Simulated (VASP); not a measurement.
# A VASP study of ZnS (Wurtzite-2H) (SCAN): structure first, properties next, part 3 of 6

What structure does ZnS (Wurtzite-2H) take at this level, and what are its properties? The start is a cell from a database of measured crystal structures.

VASP 6.6.1; SCAN; plane waves and PAW (Zn, S).

So far, gap on the k-mesh (eV): step 2 (relaxing cell and atoms (SCAN)) 2.81; step 3 (second relaxation) 2.77.

The database entry behind the starting cell differs from later determinations by our own check (about 0.4 % short), so it need not match the best structure at ambient conditions.

### Step 4. Density, ELF and potential (SCAN)

The relaxed cell gets a fresh self-consistent run, on a basis set for its own volume, to fix the density and to check the remaining stress.

INCAR

```
SYSTEM = ZnS
PREC = Accurate
ENCUT = 400
EDIFF = 1E-06
NELM = 100
ISMEAR = 0
SIGMA = 0.05
LREAL = .FALSE.
ALGO = Normal
METAGGA = SCAN
LASPH = .TRUE.
NBANDS = 24
LORBIT = 11
LWAVE = .FALSE.
LCHARG = .TRUE.
ISIF = 2
LELF = .TRUE.
LVHAR = .TRUE.
```

POSCAR

```
ZnS
1.0
    3.7886658460      0.0000000000      0.0000000000
   -1.8943329230      3.2810808691      0.0000000000
    0.0000000000      0.0000000000      6.2337800239
Zn S
2 2
Direct
    0.3333333333      0.6666666667      0.0060826721
    0.6666666667      0.3333333333      0.5060826721
    0.3333333333      0.6666666667      0.3789173279
    0.6666666667      0.3333333333      0.8789173279
```

KPOINTS

```
Automatic mesh
0
Gamma
8 8 5
0 0 0
```

Potentials, in the order of the species: Zn and S (PBE family, release 64).

On the command line:

```bash
mpirun -np 4 vasp_std
```

What it wrote:

```text
[banner, memory and clock lines left out]
running    4 mpi-ranks, on    1 nodes
 distrk:  each k-point on    4 cores,    1 groups
 distr:  one band on    1 cores,    4 groups

 POSCAR found type information on POSCAR ZnS
 POSCAR found :  2 types and       4 ions
 [... a notice as in an earlier step ...]

 LDA part: xc-table for (None), standard interpolation
 POSCAR, INCAR and KPOINTS ok, starting setup
 FFT: planning ... GRIDC
 FFT: planning ... GRID_SOFT
 FFT: planning ... GRID
 WAVECAR not read
 entering main loop
       N       E                     dE             d eps       ncg     rms          rms(c)
DAV:   1     0.171269552495E+03    0.17127E+03   -0.15345E+04  1440   0.156E+03
DAV:   2    -0.377874396042E+02   -0.20906E+03   -0.20268E+03  1584   0.328E+02
DAV:   3    -0.556629161792E+02   -0.17875E+02   -0.17802E+02  1776   0.103E+02
DAV:   4    -0.559680081969E+02   -0.30509E+00   -0.30495E+00  1680   0.142E+01
DAV:   5    -0.559733069091E+02   -0.52987E-02   -0.52984E-02  1800   0.173E+00    0.106E+01
DAV:   6    -0.499197978924E+02    0.60535E+01   -0.33352E+00  1696   0.484E+01    0.940E+00
DAV:   7    -0.499365819732E+02   -0.16784E-01   -0.15285E+00  1808   0.145E+01    0.508E+00
DAV:   8    -0.499753221868E+02   -0.38740E-01   -0.63141E-02  1648   0.202E+00    0.136E+00
DAV:   9    -0.499741918738E+02    0.11303E-02   -0.86922E-03  1800   0.155E+00    0.179E-01
DAV:  10    -0.499740345518E+02    0.15732E-03   -0.15086E-03  1616   0.307E-01    0.136E-01
DAV:  11    -0.499740373492E+02   -0.27974E-05   -0.54407E-04  2144   0.435E-01    0.521E-02
DAV:  12    -0.499740655781E+02   -0.28229E-04   -0.16444E-04  1896   0.243E-01    0.164E-02
DAV:  13    -0.499740633557E+02    0.22224E-05   -0.16148E-05  1768   0.284E-02    0.128E-02
DAV:  14    -0.499740629989E+02    0.35677E-06   -0.82007E-06  1688   0.225E-02
   1 F= -.49974063E+02 E0= -.49974063E+02  d E =-.203690E-12
```

Elapsed: 31 s, on 4 MPI ranks of Intel Xeon Platinum 8488C (Sapphire Rapids), shared host; peak memory 0.55 GiB.

From OUTCAR (step 4):

```text
  LATTYP: Found a hexagonal cell.
 ALAT       =     3.7886658460
 C/A-ratio  =     1.6453760446

 Found     30 irreducible k-points:

   ENCUT  =  400.0 eV  29.40 Ry    5.42 a.u.   6.18  6.18 10.17*2*pi/ulx,y,z

   NELECT =      36.0000    total number of electrons

 E-fermi :   2.2245

 k-point     1 :       0.0000    0.0000    0.0000
  band No.  band energies     occupation
    ...
     14       1.0577      2.00000
     15       1.0578      2.00000
     16       1.8858      2.00000
     17       1.9976      2.00000
     18       1.9977      2.00000
     19       4.7683      0.00000
     20       5.6253      0.00000
     21       8.7714      0.00000
     22       8.7716      0.00000
     23       9.0121      0.00000
    ...

 k-point     2 :       0.1250   -0.0000    0.0000
  band No.  band energies     occupation
    ...
     14       0.2706      2.00000
     15       0.8077      2.00000
     16       1.1511      2.00000
     17       1.7442      2.00000
     18       1.8611      2.00000
     19       5.5167      0.00000
     20       6.3087      0.00000
     21       8.3172      0.00000
     22       9.0759      0.00000
     23       9.2928      0.00000
    ...

  Total       -0.0454501     -0.0454501      0.0137383      0.0000000     -0.0000000      0.0000000
  in kB       -0.9397032     -0.9397032      0.2840456      0.0000000     -0.0000000      0.0000000
  external PRESSURE =      -0.5317869 kB  Pullay stress =       0.0000000 kB

  energy-cutoff  :      400.00
  volume of cell :       77.49
      direct lattice vectors                 reciprocal lattice vectors
     3.788665846  0.000000000  0.000000000     0.263945157  0.152388807  0.000000000
    -1.894332923  3.281080869  0.000000000     0.000000000  0.304777614  0.000000000
     0.000000000  0.000000000  6.233780024     0.000000000  0.000000000  0.160416312

 POSITION                                       TOTAL-FORCE (eV/Angst)
 -----------------------------------------------------------------------------------
     -0.00000      2.18739      0.03792         0.000000     -0.000000     -0.092398
      1.89433      1.09369      3.15481        -0.000000      0.000000     -0.092398
     -0.00000      2.18739      2.36209         0.000000      0.000000      0.092398
      1.89433      1.09369      5.47898        -0.000000      0.000000      0.092398
 -----------------------------------------------------------------------------------
    total drift:                                0.000003      0.000006     -0.211007

  FREE ENERGIE OF THE ION-ELECTRON SYSTEM (eV)
  ---------------------------------------------------
  free  energy   TOTEN  =       -49.9740629989 eV

  energy  without entropy=      -49.9740629989  energy(sigma->0) =      -49.97406300

 total charge
# of ion       s       p       d       tot
------------------------------------------
    1        0.510   0.493   9.819  10.821
    2        0.510   0.493   9.819  10.821
    3        1.306   2.470   0.000   3.776
    4        1.306   2.470   0.000   3.776
--------------------------------------------------
tot          3.631   5.926  19.638  29.195

[... 4 parts as in an earlier step ...]

[... 7 further parts left out ...]
```

This step gave:

```
SCF cycles                     : 14
free energy (TOTEN)            : -49.97 eV
Fermi energy                   : 2.224 eV
pressure                       : -0.05318 GPa
gap on the k-mesh              : 2.771 eV
least direct gap on the k-mesh : 2.771 eV
```

Valence electrons inside each PAW sphere by angular momentum. Sphere charges, by row:

```
atom  s (e)  p (e)  d (e)  tot (e)
 Zn1   0.51  0.493  9.819    10.82
 Zn2   0.51  0.493  9.819    10.82
  S3  1.306   2.47      0    3.776
  S4  1.306   2.47      0    3.776
```

Force by atom:

```
atom  x (eV/Å)  y (eV/Å)  z (eV/Å)    size
 Zn1    0.0000    0.0000   -0.0924  0.0924
 Zn2    0.0000    0.0000   -0.0924  0.0924
  S3    0.0000    0.0000    0.0924  0.0924
  S4    0.0000    0.0000    0.0924  0.0924
```

Electrostatic potential energy in the ac plane at fractional y = 0.333, with atoms of Zn and S within 0.2 Å of it. With pseudopotentials it is smooth inside the atoms' cores, unlike the true potential.

Values in eV, 23 rows by 14 columns, each cell a mean:
```
  1   0  -1  -1   0   0  -4 -21 -50 -61 -57 -32  -9  -1
  1   1   1   1   1  -1 -11 -41 -68 -70 -70 -56 -20  -3
  2   2   2   2   2  -1 -14 -50 -69 -70 -70 -63 -25  -4
  3   3   3   4   3   0  -9 -39 -66 -70 -70 -53 -18  -2
  3   4   4   4   4   2  -3 -18 -44 -56 -52 -28  -7   0
  4   4   5   5   4   3   1  -2  -9 -14 -12  -4   0   3
  4   4   5   5   4   4   2   0  -2  -3  -3  -1   1   3
  4   4   5   4   4   3   1  -1  -5  -6  -6  -3   0   2
  3   4   4   4   3   2  -2  -7 -10 -10 -10  -9  -4   0
  2   4   4   4   3   0  -6 -10  -8  -7  -8  -9  -8  -2
  1   3   3   3   2  -1  -8  -9  -7  -5  -6  -8  -9  -4
  1   2   2   2   1  -1  -8  -9  -7  -5  -6  -8  -9  -4
  1   1   1   1   1  -1  -6 -10  -8  -7  -7  -9  -8  -2
  1   0   0   0   1   1  -2  -7 -10 -10 -10  -9  -4   0
  2   1   0   0   1   2   1  -1  -4  -6  -5  -3   0   2
  3   2   1   1   2   3   3   2   1   0   1   2   3   3
  4   3   3   3   3   4   4   4   3   3   3   4   4   4
  4   4   3   4   4   4   4   4   4   4   4   4   4   4
  4   3   3   3   4   4   4   4   4   4   4   5   4   4
  3   3   2   2   3   3   4   4   4   4   4   4   4   4
  2   1   0   1   2   3   3   3   3   3   3   3   3   3
  1   0  -1  -1   0   2   2   1   0  -2  -1   1   2   2
  1  -1  -2  -1   0   1   0  -3 -11 -18 -15  -6  -1   1
```
Columns run along a (3.8 Å; values clipped at the 3rd and 97th percentile), rows up along c (6.2 Å). Atoms in or near the plane, at fractional coordinates: Zn at (0.67, 0.51), S at (0.67, 0.88).

ELF in the ac plane at fractional y = 0.333, with atoms of Zn and S within 0.2 Å of it. It is the smooth field of the valence electrons, not physical close to the nuclei.

Values, 23 rows by 14 columns, each cell a mean:
```
0.38 0.19 0.15 0.17 0.30 0.59 0.82 0.85 0.78 0.70 0.74 0.84 0.85 0.74
0.49 0.23 0.14 0.18 0.37 0.69 0.85 0.84 0.65 0.45 0.55 0.79 0.86 0.80
0.55 0.26 0.13 0.19 0.42 0.72 0.84 0.80 0.54 0.28 0.40 0.73 0.84 0.81
0.51 0.23 0.10 0.16 0.39 0.68 0.81 0.80 0.67 0.53 0.59 0.77 0.82 0.77
0.42 0.17 0.07 0.11 0.32 0.61 0.78 0.83 0.83 0.82 0.82 0.83 0.81 0.71
0.27 0.09 0.03 0.06 0.19 0.44 0.67 0.79 0.86 0.88 0.87 0.83 0.73 0.56
0.14 0.05 0.02 0.03 0.10 0.26 0.46 0.58 0.65 0.67 0.66 0.61 0.51 0.35
0.08 0.04 0.03 0.03 0.06 0.14 0.22 0.26 0.29 0.30 0.29 0.27 0.24 0.18
0.11 0.09 0.09 0.09 0.10 0.13 0.16 0.19 0.16 0.14 0.15 0.18 0.17 0.14
0.17 0.21 0.23 0.22 0.19 0.16 0.18 0.15 0.06 0.03 0.04 0.12 0.18 0.16
0.28 0.40 0.46 0.44 0.34 0.21 0.19 0.10 0.02 0.01 0.01 0.06 0.17 0.18
0.40 0.57 0.63 0.60 0.49 0.28 0.19 0.10 0.02 0.01 0.01 0.06 0.17 0.21
0.54 0.68 0.72 0.70 0.61 0.37 0.22 0.15 0.06 0.03 0.04 0.11 0.19 0.25
0.63 0.72 0.74 0.73 0.67 0.48 0.25 0.19 0.17 0.14 0.15 0.18 0.20 0.34
0.63 0.70 0.72 0.71 0.66 0.51 0.29 0.18 0.18 0.19 0.19 0.17 0.22 0.40
0.56 0.64 0.66 0.65 0.59 0.45 0.28 0.17 0.13 0.13 0.13 0.14 0.21 0.36
0.43 0.53 0.57 0.55 0.48 0.34 0.19 0.11 0.08 0.07 0.07 0.08 0.14 0.25
0.27 0.37 0.41 0.39 0.31 0.20 0.10 0.05 0.03 0.03 0.03 0.04 0.07 0.14
0.13 0.19 0.22 0.20 0.15 0.09 0.05 0.04 0.03 0.03 0.03 0.03 0.04 0.06
0.10 0.13 0.14 0.14 0.11 0.09 0.08 0.10 0.14 0.15 0.15 0.12 0.09 0.08
0.13 0.13 0.14 0.14 0.13 0.16 0.25 0.35 0.44 0.47 0.46 0.39 0.29 0.19
0.19 0.15 0.16 0.16 0.17 0.29 0.50 0.64 0.71 0.72 0.71 0.68 0.57 0.38
0.25 0.16 0.16 0.16 0.22 0.43 0.69 0.80 0.81 0.79 0.80 0.81 0.75 0.57
```
Columns run along a (3.8 Å), rows up along c (6.2 Å). Atoms in or near the plane, at fractional coordinates: Zn at (0.67, 0.51), S at (0.67, 0.88).

Valence density in the ac plane at fractional y = 0.333, with atoms of Zn and S within 0.2 Å of it. It is the smooth field of the valence electrons, not physical close to the nuclei.

Ten steps, logarithmic in the rise over the least value, from '0' (0 e/Å³) to '9' (16 e/Å³), each cell a mean:
```
11111234444432
11111234423443
11011234302443
10001234433432
10000123444432
00000122343321
00000012233211
00000012232210
00000012455321
00000124788631
11111136999742
11111236999742
22222225788632
22222222455321
12222111222111
11111110000001
11111000000000
00100000000000
00000000000000
00000000000000
00000001111100
11111112222211
11111123333322
```
Columns run along a (3.8 Å), rows up along c (6.2 Å). Atoms in or near the plane, at fractional coordinates: Zn at (0.67, 0.51), S at (0.67, 0.88).

In this run the pressure is -0.05 GPa, with stress components up to 0.09 GPa and forces up to 0.092 eV/Å, so either the cell is not fully relaxed at these settings or the loop stopped before the stress settled.

### Step 5. Bands along the symmetry lines (SCAN)

Levels along the symmetry lines show where the bands peak and cross; KPOINTS_OPT computes them in the converged potential.

INCAR

```
SYSTEM = ZnS
PREC = Accurate
ENCUT = 400
EDIFF = 1E-06
NELM = 100
ISMEAR = 0
SIGMA = 0.05
LREAL = .FALSE.
ALGO = Normal
METAGGA = SCAN
LASPH = .TRUE.
NBANDS = 32
LORBIT = 11
LWAVE = .FALSE.
LCHARG = .FALSE.
KPAR = 4
```

POSCAR is that of step 4.

KPOINTS is that of step 4.

KPOINTS_OPT

```
Line mode
16
Line-mode
Reciprocal
  0.00000000   0.00000000   0.00000000 GAMMA
  0.50000000   0.00000000   0.00000000 M

  0.50000000   0.00000000   0.00000000 M
  0.33333333   0.33333333   0.00000000 K

  0.33333333   0.33333333   0.00000000 K
  0.00000000   0.00000000   0.00000000 GAMMA

  0.00000000   0.00000000   0.00000000 GAMMA
  0.00000000   0.00000000   0.50000000 A

  0.00000000   0.00000000   0.50000000 A
  0.50000000   0.00000000   0.50000000 L

  0.50000000   0.00000000   0.50000000 L
  0.33333333   0.33333333   0.50000000 H

  0.33333333   0.33333333   0.50000000 H
  0.00000000   0.00000000   0.50000000 A

  0.50000000   0.00000000   0.50000000 L
  0.50000000   0.00000000   0.00000000 M

  0.33333333   0.33333333   0.00000000 K
  0.33333333   0.33333333   0.50000000 H
```

On the command line:

```bash
mpirun -np 4 vasp_std
```

What it wrote:

```text
[... set-up lines as in an earlier step ...]
 entering main loop
       N       E                     dE             d eps       ncg     rms          rms(c)
DAV:   1     0.198817722236E+03    0.19882E+03   -0.14203E+04  1928   0.117E+03
DAV:   2    -0.305577870584E+02   -0.22938E+03   -0.21436E+03  1960   0.295E+02
DAV:   3    -0.554293211728E+02   -0.24872E+02   -0.24548E+02  2304   0.956E+01
DAV:   4    -0.559676449803E+02   -0.53832E+00   -0.53774E+00  2264   0.148E+01
DAV:   5    -0.559733592682E+02   -0.57143E-02   -0.57140E-02  2288   0.144E+00    0.105E+01
DAV:   6    -0.499364752301E+02    0.60369E+01   -0.24613E+00  2360   0.364E+01    0.925E+00
DAV:   7    -0.499362491975E+02    0.22603E-03   -0.11103E+00  2536   0.114E+01    0.501E+00
DAV:   8    -0.499769227792E+02   -0.40674E-01   -0.85294E-02  2288   0.202E+00    0.126E+00
DAV:   9    -0.499740750478E+02    0.28477E-02   -0.87908E-03  2512   0.117E+00    0.185E-01
DAV:  10    -0.499740102023E+02    0.64845E-04   -0.19406E-03  2232   0.287E-01    0.130E-01
DAV:  11    -0.499740419794E+02   -0.31777E-04   -0.65238E-05  2280   0.611E-02    0.884E-02
DAV:  12    -0.499740667577E+02   -0.24778E-04   -0.15277E-04  2152   0.769E-02    0.223E-02
DAV:  13    -0.499740609578E+02    0.57999E-05   -0.17259E-05  2272   0.333E-02    0.150E-02
DAV:  14    -0.499740591249E+02    0.18329E-05   -0.11828E-06  1464   0.737E-03    0.919E-03
DAV:  15    -0.499740553486E+02    0.37763E-05   -0.50476E-07  1208   0.468E-03    0.740E-03
DAV:  16    -0.499740549474E+02    0.40123E-06   -0.24129E-07  1096   0.275E-03
   1 F= -.49974055E+02 E0= -.49974055E+02  d E =-.118709E-10
 Start KPOINTS_OPT (optional k-point list driver)
k-point batch [1-30\144]
       N       E                     dE             ncg
DAV:   1     0.377817289385E+04   -0.19150E+05     1928
DAV:   2    -0.325958007240E+04   -0.70378E+04     1936
DAV:   3    -0.402311589975E+04   -0.76354E+03     2312
DAV:   4    -0.403876747519E+04   -0.15652E+02     2184
DAV:   5    -0.403891445014E+04   -0.14697E+00     2368
DAV:   6    -0.403891677691E+04   -0.23268E-02     2216
DAV:   7    -0.403891682353E+04   -0.46623E-04     2384
DAV:   8    -0.403891682442E+04   -0.88529E-06     1584
[...]
k-point batch [121-144\144]
       N       E                     dE             ncg
DAV:   1     0.920898583158E+04   -0.23754E+05     1536
DAV:   2     0.366290576193E+04   -0.55461E+04     1560
DAV:   3     0.307030900110E+04   -0.59260E+03     1840
DAV:   4     0.305877707844E+04   -0.11532E+02     1856
DAV:   5     0.305866634791E+04   -0.11073E+00     1840
DAV:   6     0.305866459629E+04   -0.17516E-02     1864
DAV:   7     0.305866456298E+04   -0.33303E-04     1856
DAV:   8     0.305866456237E+04   -0.61410E-06     1384
```

It took 1.9 min on 4 MPI ranks; peak memory 0.94 GiB; 7.4 min of CPU time.

Parts of OUTCAR (step 5):

```text
   k-points           NKPTS =     30   k-points in BZ     NKDIM =     30   number of bands    NBANDS=     32

   NELECT =      36.0000    total number of electrons

 E-fermi :   2.2024

 k-point     1 :       0.0000    0.0000    0.0000
  band No.  band energies     occupation
    ...
     14       1.0590      2.00000
     15       1.0591      2.00000
     16       1.8872      2.00000
     17       1.9992      2.00000
     18       1.9992      2.00000
     19       4.7686      0.00000
     20       5.6254      0.00000
     21       8.7712      0.00000
     22       8.7715      0.00000
     23       9.0121      0.00000
    ...

  Total       -0.0298277     -0.0298277      0.0289508      0.0000000      0.0000000      0.0000000
  in kB       -0.6167021     -0.6167021      0.5985729      0.0000000      0.0000000      0.0000000
  external PRESSURE =      -0.2116104 kB  Pullay stress =       0.0000000 kB

 POSITION                                       TOTAL-FORCE (eV/Angst)
 -----------------------------------------------------------------------------------
     -0.00000      2.18739      0.03792         0.000000      0.000000     -0.092317
      1.89433      1.09369      3.15481        -0.000000      0.000000     -0.092317
     -0.00000      2.18739      2.36209        -0.000000     -0.000000      0.092317
      1.89433      1.09369      5.47898         0.000000     -0.000000      0.092317
 -----------------------------------------------------------------------------------
    total drift:                                0.000003      0.000006     -0.209947

  FREE ENERGIE OF THE ION-ELECTRON SYSTEM (eV)
  ---------------------------------------------------
  free  energy   TOTEN  =       -49.9740549474 eV

  energy  without entropy=      -49.9740549474  energy(sigma->0) =      -49.97405495

[... 8 parts as in an earlier step ...]

[... 8 further parts left out ...]
```

This step gave:

```
SCF cycles                        : 16
bands                             : 32
Fermi energy                      : 2.202 eV
pressure                          : -0.02116 GPa
least gap on mesh and path        : 2.769 eV
least direct gap on mesh and path : 2.769 eV
```

Electronic bands along the path, in eV, zero at the valence-band top; v1 is the highest filled band, c1 the lowest empty one:

```
          point     v4     v3     v2     v1    c1    c2    c3    c4
              Γ  -0.94  -0.11   0.00   0.00  2.77  3.63  6.77  6.77
0.47 of the way  -2.05  -1.64  -0.62  -0.42  4.36  4.58  6.33  7.03
              M  -3.43  -2.35  -1.78  -0.92  4.02  4.76  5.40  7.33
0.47 of the way  -3.45  -2.81  -1.92  -1.53  4.92  5.16  5.63  7.50
              K  -4.03  -2.44  -2.44  -2.18  4.46  6.49  6.49  8.25
0.47 of the way  -2.96  -2.23  -1.00  -0.94  5.08  5.63  6.01  6.10
              Γ  -0.94  -0.11   0.00   0.00  2.77  3.63  6.77  6.77
0.53 of the way  -0.80  -0.80  -0.17  -0.17  3.73  3.81  6.70  6.89
              A  -0.49  -0.49  -0.49  -0.49  4.11  4.11  7.25  7.25
0.47 of the way  -1.76  -1.76  -1.07  -1.07  4.80  4.80  6.28  6.28
              L  -1.74  -1.74  -1.69  -1.69  3.91  3.91  5.63  5.63
0.47 of the way  -2.48  -2.48  -1.53  -1.53  4.50  4.50  6.22  6.22
              H  -3.18  -3.18  -1.46  -1.46  4.95  4.95  6.64  6.64
0.47 of the way  -1.87  -1.87  -1.63  -1.63  5.08  5.08  6.47  6.47
              A  -0.49  -0.49  -0.49  -0.49  4.11  4.11  7.25  7.25
      jump to L  -1.74  -1.74  -1.69  -1.69  3.91  3.91  5.63  5.63
0.47 of the way  -2.70  -2.14  -1.49  -1.20  3.81  4.17  6.14  6.29
              M  -3.43  -2.35  -1.78  -0.92  4.02  4.76  5.40  7.33
      jump to K  -4.03  -2.44  -2.44  -2.18  4.46  6.49  6.49  8.25
0.53 of the way  -3.75  -2.55  -1.89  -1.89  5.19  5.62  5.62  7.91
              H  -3.18  -3.18  -1.46  -1.46  4.95  4.95  6.64  6.64
```

Of the projections kept (Zn, S), the largest for each band there; the rest of the weight can lie on other orbitals:

```
point      v4      v3      v2      v1       c1       c2       c3       c4
    Γ  S 0.71  S 0.73  S 0.74  S 0.74  Zn 0.50  Zn 0.72  Zn 1.00  Zn 1.00
    M  S 0.59  S 0.70  S 0.64  S 0.71  Zn 0.84  Zn 0.60  Zn 0.55  Zn 0.92
    K  S 0.63  S 0.62  S 0.62  S 0.62  Zn 0.88  Zn 0.50  Zn 0.50   S 0.67
    Γ  S 0.71  S 0.73  S 0.74  S 0.74  Zn 0.50  Zn 0.72  Zn 1.00  Zn 1.00
    A  S 0.72  S 0.72  S 0.72  S 0.72  Zn 0.61  Zn 0.61  Zn 0.93  Zn 0.93
    L  S 0.68  S 0.68  S 0.69  S 0.69  Zn 0.74  Zn 0.74  Zn 0.83  Zn 0.83
```

Force by atom:

```
atom  x (eV/Å)  y (eV/Å)  z (eV/Å)    size
 Zn1    0.0000    0.0000   -0.0923  0.0923
 Zn2    0.0000    0.0000   -0.0923  0.0923
  S3    0.0000    0.0000    0.0923  0.0923
  S4    0.0000    0.0000    0.0923  0.0923
```

The path finds the gap of the mesh within 0.02 eV, so the mesh comes close to both band edges.

[end of part 3 of 6]

[Lines on the potential files, build, host, timing and source positions are cut from VASP's logs without a mark.]

[Logs are printed without paths, hosts, clocks, repeated set-up lines and the standing remarks that a program may print on its own settings, such as how far it seeks lower states.]

[Hosts, paths, dates, database ids (printed as entryN), source tags and the programs' standing remarks are cut or masked in the printed files.]

[In band tables of VASP the shares of atoms and orbitals are scaled to a sum of 1 inside the atoms' spheres.]
